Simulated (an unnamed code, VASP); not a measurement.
## Cross-check of TiTe2 between VASP and the unnamed code

Wanted: the spread between two codes on one cell, functional and k mesh. The cell is taken from a series of runs on this material, whose earlier steps may have relaxed, scaled, displaced or heated it; both programs get it as it stands.

Program: the unnamed code. Level of theory: plane waves, with VASP 6.6.1 beside it; PBE. Results are calculated unless marked as measured.

## Step 1: Starting point

The cell holds 3 atoms: 1 Ti and 2 Te. Its edges and angles: a = 3.860 Å, b = 3.776 Å, c = 31.000 Å, α = 90.0°, β = 90.0°, γ = 120.7°. Vacuum lies along c.

Coordinates:

```xyz
3
Lattice="3.8603 0.0000 0.0000 -1.9302 3.2457 0.0000 0.0000 0.0000 31.0000" Properties=species:S:1:pos:R:3
Ti    0.0000    2.1509   10.0000
Te    1.9302    1.0884   11.7705
Te    1.9302    1.0884    8.2295
```

## Step 2: VASP: zone-centre phonons, PBE, pair 1

Second derivatives magnify differences that forces hide, and they need a tight electronic threshold.

Lines of VASP's logs that name or quote its potential files are left out.

Contents of INCAR:

```
SYSTEM = TiTe2
PREC = Accurate
ENCUT = 500
EDIFF = 1E-08
NELM = 120
ISMEAR = 0
SIGMA = 0.01
LREAL = .FALSE.
ALGO = Normal
GGA = PE
NBANDS = 18
LASPH = .TRUE.
LORBIT = 11
LWAVE = .FALSE.
LCHARG = .FALSE.
ISIF = 2
LDIPOL = .TRUE.
IDIPOL = 3
DIPOL = 0.5 0.5 0.323
LVHAR = .TRUE.
IBRION = 8
GGA_COMPAT = .FALSE.
EFERMI = MIDGAP
NELMDL = -8
KPAR = 2
```

Contents of POSCAR:

```
TiTe2
1.0
    3.8603046438      0.0000000000      0.0000000000
   -1.9301523219      3.2457494057      0.0000000000
    0.0000000000      0.0000000000     31.0000000000
Ti Te
1 2
Direct
    0.3313399161      0.6626798323      0.3225806452
    0.6676633752      0.3353267505      0.3796951530
    0.6676633752      0.3353267505      0.2654661374
```

Contents of KPOINTS:

```
Automatic mesh
0
Gamma
12 12 1
0 0 0
```

Potentials, in the order of the species: Ti_sv and Te (PBE family, release 64).

Run with:

```sh
$ mpirun -np 2 vasp_std
```

Numbers of over 12 decimals in the logs are rounded to 6 here.

The program printed:

```text
[banner, memory and clock lines left out]
running    2 mpi-ranks, on    1 nodes
 distrk:  each k-point on    1 cores,    2 groups
 distr:  one band on    1 cores,    1 groups

 POSCAR found type information on POSCAR TiTe
 POSCAR found :  2 types and       3 ions
 LDA part: xc-table for (Slater+PW92), standard interpolation
 POSCAR, INCAR and KPOINTS ok, starting setup
 FFT: planning ... GRIDC
 FFT: planning ... GRID_SOFT
 FFT: planning ... GRID
 WAVECAR not read
 entering main loop
       N       E                     dE             d eps       ncg     rms          rms(c)
DAV:   1     0.146604764977E+03    0.14660E+03   -0.98448E+03  1892   0.931E+02
DAV:   2     0.142016829568E+01   -0.14518E+03   -0.14270E+03  2074   0.218E+02
DAV:   3    -0.171951371491E+02   -0.18615E+02   -0.18445E+02  2862   0.707E+01
DAV:   4    -0.182503239055E+02   -0.10552E+01   -0.10498E+01  2102   0.165E+01
DAV:   5    -0.183591194442E+02   -0.10880E+00   -0.10869E+00  2406   0.416E+00
DAV:   6    -0.183601541531E+02   -0.10347E-02   -0.10345E-02  2092   0.511E-01
DAV:   7    -0.183601887256E+02   -0.34572E-04   -0.34571E-04  2402   0.853E-02
DAV:   8    -0.183601890768E+02   -0.35126E-06   -0.35112E-06  2132   0.853E-03    0.118E+01
DAV:   9    -0.191722103750E+02   -0.81202E+00   -0.47645E+01  1880   0.404E+01    0.186E+01
DAV:  10    -0.165070710916E+02    0.26651E+01   -0.56947E+01  2070   0.410E+01    0.694E+00
DAV:  11    -0.160318210779E+02    0.47525E+00   -0.14813E+00  1724   0.806E+00    0.355E+00
DAV:  12    -0.158800183787E+02    0.15180E+00   -0.15438E+00  2242   0.810E+00    0.187E+00
DAV:  13    -0.158778548866E+02    0.21635E-02   -0.38873E-01  1666   0.494E+00    0.113E+00
DAV:  14    -0.158634719624E+02    0.14383E-01   -0.93204E-02  1644   0.233E+00    0.301E-01
[...]
DAV:  26    -0.158632344912E+02   -0.16608E-05   -0.19207E-08  1640   0.779E-04    0.500E-04
DAV:  27    -0.158632359529E+02   -0.14617E-05   -0.45234E-08  1568   0.547E-04    0.214E-04
DAV:  28    -0.158632366899E+02   -0.73699E-06   -0.19057E-08  1368   0.856E-04    0.373E-04
DAV:  29    -0.158632371332E+02   -0.44324E-06   -0.42678E-09  1316   0.327E-04    0.231E-04
DAV:  30    -0.158632371996E+02   -0.66483E-07    0.38945E-10  1058   0.158E-04    0.171E-04
DAV:  31    -0.158632373169E+02   -0.11723E-06   -0.18442E-09  1236   0.272E-04    0.276E-05
DAV:  32    -0.158632373309E+02   -0.14003E-07    0.77673E-10   946   0.844E-05    0.318E-05
DAV:  33    -0.158632373362E+02   -0.52992E-08    0.87218E-10   860   0.440E-05
   1 F= -.15863237E+02 E0= -.15863237E+02  d E =-.673335E-51
 Linear response reoptimize wavefunctions to high precision
DAV:   1    -0.158632373398E+02   -0.35757E-08    0.88848E-10  1150   0.298E-05
DAV:   2    -0.158632373398E+02   -0.29104E-10    0.91654E-10   892   0.105E-05
 Linear response DOF=           6
 Linear response progress:
  Degree of freedom:   1/  6
       N       E                     dE             d eps       ncg     rms          rms(c)
RMM:   1    -0.741340220088E+00   -0.74134E+00    0.94655E+00  2706   0.132E+02
RMM:   2    -0.704277267042E+00    0.37063E-01   -0.35649E-01  4408   0.463E+00    0.203E-01
RMM:   3    -0.701555394751E+00    0.27219E-02   -0.22064E-02  4992   0.958E-01    0.107E-01
RMM:   4    -0.701986752953E+00   -0.43136E-03   -0.16438E-02  5651   0.469E-01    0.404E-02
RMM:   5    -0.703482314570E+00   -0.14956E-02   -0.83336E-04  5693   0.149E-01    0.163E-02
RMM:   6    -0.703973679787E+00   -0.49137E-03   -0.24289E-04  5779   0.644E-02    0.650E-03
RMM:   7    -0.703946259958E+00    0.27420E-04   -0.50410E-05  5886   0.289E-02    0.326E-03
RMM:   8    -0.703908566620E+00    0.37693E-04   -0.29240E-05  6126   0.142E-02    0.137E-03
RMM:   9    -0.703951764591E+00   -0.43198E-04   -0.24285E-05  6343   0.634E-03    0.235E-04
RMM:  10    -0.703946641452E+00    0.51231E-05   -0.12492E-05  6421   0.311E-03    0.205E-04
RMM:  11    -0.703954650723E+00   -0.80093E-05   -0.63789E-06  6217   0.186E-03    0.474E-05
[...]
RMM:   8    -0.700715219321E+00    0.15560E-03   -0.12738E-05  3596   0.189E-02    0.127E-03
RMM:   9    -0.700728695208E+00   -0.13476E-04   -0.34553E-06  3660   0.798E-03    0.334E-04
RMM:  10    -0.700726809344E+00    0.18859E-05   -0.10579E-06  3784   0.382E-03    0.358E-04
RMM:  11    -0.700741950893E+00   -0.15142E-04   -0.21985E-07  3353   0.226E-03    0.748E-05
RMM:  12    -0.700744414513E+00   -0.24636E-05   -0.24433E-07  3774   0.122E-03    0.758E-05
RMM:  13    -0.700741197842E+00    0.32167E-05   -0.26452E-07  3568   0.752E-04    0.453E-05
RMM:  14    -0.700741449468E+00   -0.25163E-06   -0.23247E-07  3757   0.448E-04    0.444E-05
RMM:  15    -0.700742634101E+00   -0.11846E-05   -0.20568E-07  3442   0.304E-04    0.166E-05
RMM:  16    -0.700743097365E+00   -0.46326E-06   -0.14826E-07  3577   0.207E-04    0.807E-06
RMM:  17    -0.700743903274E+00   -0.80591E-06   -0.10909E-07  3266   0.157E-04    0.190E-05
RMM:  18    -0.700743499943E+00    0.40333E-06   -0.78470E-08  3344   0.110E-04    0.766E-06
RMM:  19    -0.700743362211E+00    0.13773E-06   -0.65729E-08  3473   0.805E-05    0.327E-06
RMM:  20    -0.700743290784E+00    0.71427E-07   -0.46396E-08  3583   0.597E-05    0.159E-06
RMM:  21    -0.700743287861E+00    0.29226E-08   -0.40511E-08  3339   0.448E-05    0.205E-06
[...]
RMM:  14    -0.719865899906E+00   -0.38140E-05   -0.34032E-06  3423   0.328E-03    0.151E-04
[...]
RMM:  22    -0.719855738619E+00   -0.47961E-07   -0.12452E-06  3543   0.773E-04    0.188E-05
RMM:  23    -0.719855739207E+00   -0.58787E-09   -0.10833E-06  3354   0.691E-04    0.438E-05
RMM:  24    -0.719855836483E+00   -0.97276E-07   -0.91278E-07  3260   0.623E-04    0.442E-05
RMM:  25    -0.719855889452E+00   -0.52969E-07   -0.84200E-07  3333   0.561E-04    0.493E-05
RMM:  26    -0.719855901886E+00   -0.12434E-07   -0.70083E-07  3442   0.503E-04    0.613E-05
RMM:  27    -0.719855913135E+00   -0.11250E-07   -0.61847E-07  2627   0.454E-04    0.736E-05
RMM:  28    -0.719855957592E+00   -0.44457E-07   -0.52525E-07  3593   0.421E-04    0.706E-05
RMM:  29    -0.719855983135E+00   -0.25543E-07   -0.50121E-07  3636   0.383E-04    0.679E-05
 first order change of Fermi-energy  -0.45005E-01
 force on displaced ion       1 direction 3 :  -0.000  -0.009 -23.972
 Linear response progress:
  Degree of freedom:   4/  6
       N       E                     dE             d eps       ncg     rms          rms(c)
RMM:   1    -0.430152019624E-01   -0.43015E-01    0.18078E-02  6451   0.102E+00
RMM:   2    -0.419817280012E-01    0.10335E-02   -0.37305E-03  5467   0.322E-01    0.772E-02
RMM:   3    -0.422077095964E-01   -0.22598E-03   -0.75184E-04  6249   0.122E-01    0.443E-02
RMM:   4    -0.422943898834E-01   -0.86680E-04   -0.13426E-04  6668   0.488E-02    0.334E-02
RMM:   5    -0.424730274711E-01   -0.17864E-03   -0.45043E-05  5796   0.366E-02    0.381E-03
RMM:   6    -0.424720580928E-01    0.96938E-06   -0.11676E-05  6814   0.146E-02    0.350E-03
RMM:   7    -0.424678584835E-01    0.41996E-05   -0.32328E-06  6677   0.695E-03    0.148E-03
RMM:   8    -0.424678040800E-01    0.54404E-07   -0.20816E-06  6544   0.379E-03    0.510E-04
RMM:   9    -0.424689338541E-01   -0.11298E-05   -0.59297E-07  7068   0.187E-03    0.290E-04
RMM:  10    -0.424691768203E-01   -0.24297E-06    0.63167E-07  7184   0.942E-04    0.163E-04
RMM:  11    -0.424692062942E-01   -0.29474E-07   -0.19270E-07  7152   0.495E-04    0.644E-05
RMM:  12    -0.424691966982E-01    0.95960E-08    0.19847E-07  7163   0.275E-04    0.246E-05
RMM:  13    -0.424692198655E-01   -0.23167E-07    0.88652E-10  7239   0.150E-04    0.135E-05
RMM:  14    -0.424692268588E-01   -0.69933E-08    0.37248E-08  7212   0.843E-05    0.649E-06
 first order change of Fermi-energy  -0.80392E-04
 force on displaced ion       2 direction 1 :  -2.151   0.018  -0.002
 Linear response progress:
  Degree of freedom:   5/  6
       N       E                     dE             d eps       ncg     rms          rms(c)
RMM:   1    -0.423616325568E-01   -0.42362E-01    0.16202E-02  3731   0.101E+00
RMM:   2    -0.414008763388E-01    0.96076E-03   -0.36925E-03  3192   0.318E-01    0.760E-02
RMM:   3    -0.416267219861E-01   -0.22585E-03   -0.74466E-04  3570   0.120E-01    0.423E-02
RMM:   4    -0.417177319786E-01   -0.91010E-04   -0.13713E-04  3921   0.500E-02    0.329E-02
RMM:   5    -0.418850754834E-01   -0.16734E-03   -0.36535E-05  3250   0.356E-02    0.104E-02
RMM:   6    -0.418984966268E-01   -0.13421E-04   -0.13398E-05  3392   0.236E-02    0.710E-03
RMM:   7    -0.418979905285E-01    0.50610E-06   -0.36645E-06  3654   0.108E-02    0.378E-03
RMM:   8    -0.418943282612E-01    0.36623E-05   -0.68872E-07  4045   0.523E-03    0.114E-03
RMM:   9    -0.418930945002E-01    0.12338E-05   -0.45335E-06  4030   0.224E-03    0.413E-04
RMM:  10    -0.418935098047E-01   -0.41530E-06   -0.20262E-06  4143   0.112E-03    0.219E-04
RMM:  11    -0.418937884746E-01   -0.27867E-06    0.16365E-06  4154   0.569E-04    0.863E-05
RMM:  12    -0.418940194870E-01   -0.23101E-06   -0.13875E-07  4143   0.317E-04    0.294E-05
RMM:  13    -0.418939957482E-01    0.23739E-07    0.57590E-07  4118   0.178E-04    0.108E-05
RMM:  14    -0.418940198848E-01   -0.24137E-07   -0.19181E-07  4188   0.993E-05    0.739E-06
RMM:  15    -0.418940379364E-01   -0.18052E-07    0.12792E-07  4002   0.593E-05    0.460E-06
RMM:  16    -0.418940287829E-01    0.91535E-08   -0.60765E-08  4148   0.322E-05    0.290E-06
 first order change of Fermi-energy   0.45351E+00
 force on displaced ion       2 direction 2 :  -0.000  -1.888  -0.171
 Linear response progress:
  Degree of freedom:   6/  6
       N       E                     dE             d eps       ncg     rms          rms(c)
RMM:   1    -0.106226884738E+00   -0.10623E+00   -0.82427E-02  3341   0.209E+00
RMM:   2    -0.784044192451E-01    0.27822E-01   -0.17366E-02  3278   0.531E-01    0.258E-01
RMM:   3    -0.751591293904E-01    0.32453E-02   -0.15600E-02  3194   0.445E-01    0.204E-01
[... 3 lines left out ...]
RMM:   7    -0.730767888269E-01   -0.11653E-03   -0.69602E-05  3729   0.400E-02    0.119E-02
RMM:   8    -0.731434499633E-01   -0.66661E-04   -0.20707E-05  3944   0.197E-02    0.442E-03
RMM:   9    -0.731976435374E-01   -0.54194E-04   -0.74611E-06  3584   0.964E-03    0.154E-03
RMM:  10    -0.732246318825E-01   -0.26988E-04   -0.52125E-06  3852   0.478E-03    0.862E-04
RMM:  11    -0.732582739167E-01   -0.33642E-04   -0.26119E-06  3587   0.333E-03    0.517E-04
RMM:  12    -0.732629754737E-01   -0.47016E-05   -0.17926E-06  3814   0.168E-03    0.250E-04
RMM:  13    -0.732710800388E-01   -0.81046E-05   -0.23830E-06  3609   0.119E-03    0.132E-04
RMM:  14    -0.732731544877E-01   -0.20744E-05   -0.10734E-06  3698   0.929E-04    0.121E-04
RMM:  15    -0.732723559011E-01    0.79859E-06   -0.13048E-06  3788   0.489E-04    0.728E-05
RMM:  16    -0.732716519230E-01    0.70398E-06   -0.26074E-07  3876   0.309E-04    0.392E-05
RMM:  17    -0.732703929135E-01    0.12590E-05   -0.45872E-07  3683   0.241E-04    0.246E-05
RMM:  18    -0.732699427949E-01    0.45012E-06   -0.26463E-07  3909   0.115E-04    0.134E-05
RMM:  19    -0.732696495580E-01    0.29324E-06   -0.17097E-07  3908   0.739E-05    0.853E-06
RMM:  20    -0.732695031474E-01    0.14641E-06   -0.75986E-08  3772   0.464E-05    0.383E-06
RMM:  21    -0.732694946010E-01    0.85463E-08   -0.64158E-08  3927   0.243E-05    0.415E-06
 first order change of Fermi-energy   0.68023E+00
 force on displaced ion       2 direction 3 :   0.000  -0.146  -3.539
 Linear response finished
```

OUTCAR, selected parts (step 2):

```text
ion  position               nearest neighbor table
   1  0.331  0.663  0.323-   2 2.81   3 2.81   2 2.83   3 2.83   2 2.83   3 2.83
   2  0.668  0.335  0.380-   1 2.81   1 2.83   1 2.83   3 3.54
   3  0.668  0.335  0.265-   1 2.81   1 2.83   1 2.83   2 3.54

  LATTYP: Found a base centered orthorhombic cell.
 ALAT       =     3.8603046438
 B/A-ratio  =     1.6816027258
 C/A-ratio  =     8.0304542932

 Subroutine GETGRP returns: Found  4 space group operations
 (whereof  2 operations were pure point group operations)

The static configuration has the point symmetry C_1h.
 The point group associated with its full space group is C_2v.

 Found     43 irreducible k-points:

   k-points           NKPTS =     43   k-points in BZ     NKDIM =     43   number of bands    NBANDS=     18

   dimension x,y,z NGX =    28 NGY =   28 NGZ =  240
   dimension x,y,z NGXF=    56 NGYF=   56 NGZF=  480

   ENCUT  =  500.0 eV  36.75 Ry    6.06 a.u.   7.04  6.89 56.52*2*pi/ulx,y,z

   NELECT =      24.0000    total number of electrons

 k-points in reciprocal lattice and weights: Automatic mesh
   0.00000000  0.00000000  0.00000000       0.007
   0.08333333  0.00000000  0.00000000       0.028
   0.16666667  0.00000000  0.00000000       0.028
   0.25000000  0.00000000  0.00000000       0.028
   0.33333333  0.00000000  0.00000000       0.028
   0.41666667  0.00000000  0.00000000       0.028
   0.50000000  0.00000000  0.00000000       0.014
   0.00000000  0.08333333  0.00000000       0.014
   0.08333333  0.08333333  0.00000000       0.028
[...]
0.16666667  0.41666667  0.00000000       0.014
   0.00000000  0.50000000  0.00000000       0.007

 dipolmoment           0.000000      0.000000     -0.000000 electrons x Angstroem

 average (electrostatic) potential at core
       1 -84.1937       2 -96.5299       3 -96.5299

  Total       -1.2130122     -0.4303128      0.0397257      0.0000000      0.0000000      0.0000000
  in kB       -5.0035415     -1.7749927      0.1638643      0.0000000      0.0000000      0.0000000
  external PRESSURE =      -2.2048900 kB  Pullay stress =       0.0000000 kB

  energy-cutoff  :      500.00
  volume of cell :      388.42
      direct lattice vectors                 reciprocal lattice vectors
     3.860304644  0.000000000  0.000000000     0.259046913  0.154047629  0.000000000
    -1.930152322  3.245749406  0.000000000     0.000000000  0.308095258  0.000000000
     0.000000000  0.000000000 31.000000000     0.000000000  0.000000000  0.032258065

 POSITION                                       TOTAL-FORCE (eV/Angst)
 -----------------------------------------------------------------------------------
     -0.00000      2.15089     10.00000        -0.000000     -0.001452     -0.000000
      1.93015      1.08839     11.77055         0.000000      0.000726      0.014572
      1.93015      1.08839      8.22945         0.000000      0.000726     -0.014572
 -----------------------------------------------------------------------------------
    total drift:                                0.000001      0.000445     -0.000034

 Eigenvectors and eigenvalues of the dynamical matrix
 ----------------------------------------------------

   1 f  =   11.197429 THz    70.355519 2PiTHz  373.506012 cm-1    46.308823 meV
             X         Y         Z           dx          dy          dz
     -0.000000  2.150893 10.000000    -0.000000    0.000000    0.988674
      1.930152  1.088387 11.770550     0.000000   -0.003997   -0.106048
      1.930152  1.088387  8.229450     0.000000    0.003997   -0.106048

   2 f  =    5.903809 THz    37.094725 2PiTHz  196.929865 cm-1    24.416180 meV
             X         Y         Z           dx          dy          dz
     -0.000000  2.150893 10.000000    -0.917960    0.000000    0.000000
      1.930152  1.088387 11.770550     0.280491    0.000000   -0.000000
      1.930152  1.088387  8.229450     0.280491    0.000000    0.000000

   3 f  =    5.598715 THz    35.177766 2PiTHz  186.753040 cm-1    23.154416 meV
             X         Y         Z           dx          dy          dz
     -0.000000  2.150893 10.000000     0.000000    0.916019    0.000000
      1.930152  1.088387 11.770550    -0.000000   -0.280616   -0.041346
      1.930152  1.088387  8.229450     0.000000   -0.280616    0.041346

   4 f  =    4.386773 THz    27.562910 2PiTHz  146.327011 cm-1    18.142229 meV
             X         Y         Z           dx          dy          dz
     -0.000000  2.150893 10.000000     0.000000   -0.053753   -0.000000
      1.930152  1.088387 11.770550    -0.000000    0.016273   -0.705897
      1.930152  1.088387  8.229450     0.000000    0.016273    0.705897

   5 f  =    1.660233 THz    10.431551 2PiTHz   55.379408 cm-1     6.866168 meV
             X         Y         Z           dx          dy          dz
     -0.000000  2.150893 10.000000     0.000000   -0.000000    0.000000
      1.930152  1.088387 11.770550    -0.707107    0.000000   -0.000000
      1.930152  1.088387  8.229450     0.707107   -0.000000   -0.000000

   6 f  =    1.512493 THz     9.503274 2PiTHz   50.451335 cm-1     6.255166 meV
             X         Y         Z           dx          dy          dz
     -0.000000  2.150893 10.000000    -0.000000    0.000000   -0.008560
      1.930152  1.088387 11.770550    -0.000000   -0.706957   -0.013256
      1.930152  1.088387  8.229450     0.000000    0.706957   -0.013256

   7 f/i=    0.001156 THz     0.007262 2PiTHz    0.038551 cm-1     0.004780 meV
             X         Y         Z           dx          dy          dz
     -0.000000  2.150893 10.000000     0.000000   -0.397518   -0.000000
      1.930152  1.088387 11.770550     0.000000   -0.648837    0.000177
      1.930152  1.088387  8.229450     0.000000   -0.648837   -0.000177

   8 f/i=    0.005088 THz     0.031970 2PiTHz    0.169721 cm-1     0.021043 meV
             X         Y         Z           dx          dy          dz
     -0.000000  2.150893 10.000000     0.396674    0.000000   -0.000000
      1.930152  1.088387 11.770550     0.649096    0.000000   -0.000000
      1.930152  1.088387  8.229450     0.649096    0.000000    0.000000

   9 f/i=    2.958064 THz    18.586064 2PiTHz   98.670394 cm-1    12.233564 meV
             X         Y         Z           dx          dy          dz
     -0.000000  2.150893 10.000000    -0.000000    0.000000   -0.149837
      1.930152  1.088387 11.770550    -0.000000    0.014014   -0.698984
      1.930152  1.088387  8.229450    -0.000000   -0.014014   -0.698984

 ELASTIC MODULI CONTR FROM IONIC RELAXATION (kBar)
 Direction    XX          YY          ZZ          XY          YZ          ZX
 --------------------------------------------------------------------------------
 XX         -29.1114    -10.6308    -72.6422     -0.0000     -0.0000     -0.0000
 YY         -10.6308    -35.3723    -74.6246     -0.0000      0.0000      0.0000
 ZZ         -72.6422    -74.6246   -254.7281     -0.0000     -0.0000     -0.0000
 XY          -0.0000     -0.0000     -0.0000     -8.5989      0.0000     -0.0000
 YZ          -0.0000      0.0000     -0.0000      0.0000    -31.5696     -0.0000
 ZX          -0.0000      0.0000     -0.0000     -0.0000     -0.0000    -28.2751
 --------------------------------------------------------------------------------

 vacuum level on the upper side and lower side of the slab         2.447         2.447
```

This run has no spin polarisation, so a moment on Ti, if there is one, isn't seen. The gap is read on the k-mesh alone, so it is an upper bound where the band edges lie off the mesh. Energies printed during the response cycles are not total energies of the cell.

## Correction: the dipole correction in a response run

The input of VASP's phonon run in step 2 combines linear response (IBRION = 8) with the dipole correction (LDIPOL). VASP doesn't warn of that, but in this version the combination can spoil the modes that move atoms along the normal. The modes show it: a free slab can be moved in any direction at no cost, so three of them must be zero, yet only two lie within 10 cm⁻¹ of zero.

The rerun leaves the dipole correction out. Changes to INCAR:

```diff
-LDIPOL = .TRUE.
-IDIPOL = 3
-DIPOL = 0.5 0.5 0.323
-LVHAR = .TRUE.
-KPAR = 2
+KPAR = 16
```

KPAR shares the k points among the ranks. The runs side by side:

| run | LDIPOL |
| --- | --- |
| first run | on |
| rerun | off |
| finite displacements | on |

The modes in cm⁻¹, with imaginary ones negative and each column sorted, so that a row need not be the same vibration throughout:

| no. | first run | rerun | finite displacements |
| --- | --- | --- | --- |
| 1 | -98.7 | -0.2 | -0.1 |
| 2 | -0.2 | -0.1 | -0.1 |
| 3 | 0.0 | 0.0 | -0.1 |
| 4 | 50.5 | 50.3 | 50.3 |
| 5 | 55.4 | 55.4 | 55.3 |
| 6 | 146.3 | 146.3 | 146.3 |
| 7 | 186.8 | 186.7 | 186.8 |
| 8 | 196.9 | 196.9 | 196.7 |
| 9 | 373.5 | 246.2 | 245.1 |

Finite displacements (IBRION = 6) are an independent check, and do work with the dipole correction. Row by row, the rerun and that check differ by at most 1.1 cm⁻¹. The first run was on 2 MPI ranks of AMD EPYC 7R43 (Zen 3), shared host. The new runs used another build of VASP 6.6.1, on 16 MPI ranks of AMD EPYC (Zen 4) in a virtual machine, shared host.

Row by row, the first run and the rerun differ most at no. 1 (-98.7 against -0.2 cm⁻¹) and no. 9 (373.5 against 246.2 cm⁻¹). The new values replace the first ones. The other numbers above are still those of the first settings.

(Part 1 of 2 ends here.)

[Lines on the potential files, build, host, timing and source positions are cut from VASP's logs without a mark.]

[Logs are printed without paths, hosts, clocks, repeated set-up lines and the standing remarks that a program may print on its own settings, such as how far it seeks lower states.]

[Hosts, paths, dates, database ids (printed as entryN), source tags and the programs' standing remarks are cut or masked in the printed files.]

[VASP runs that did not converge can be left out without a line of their own.]
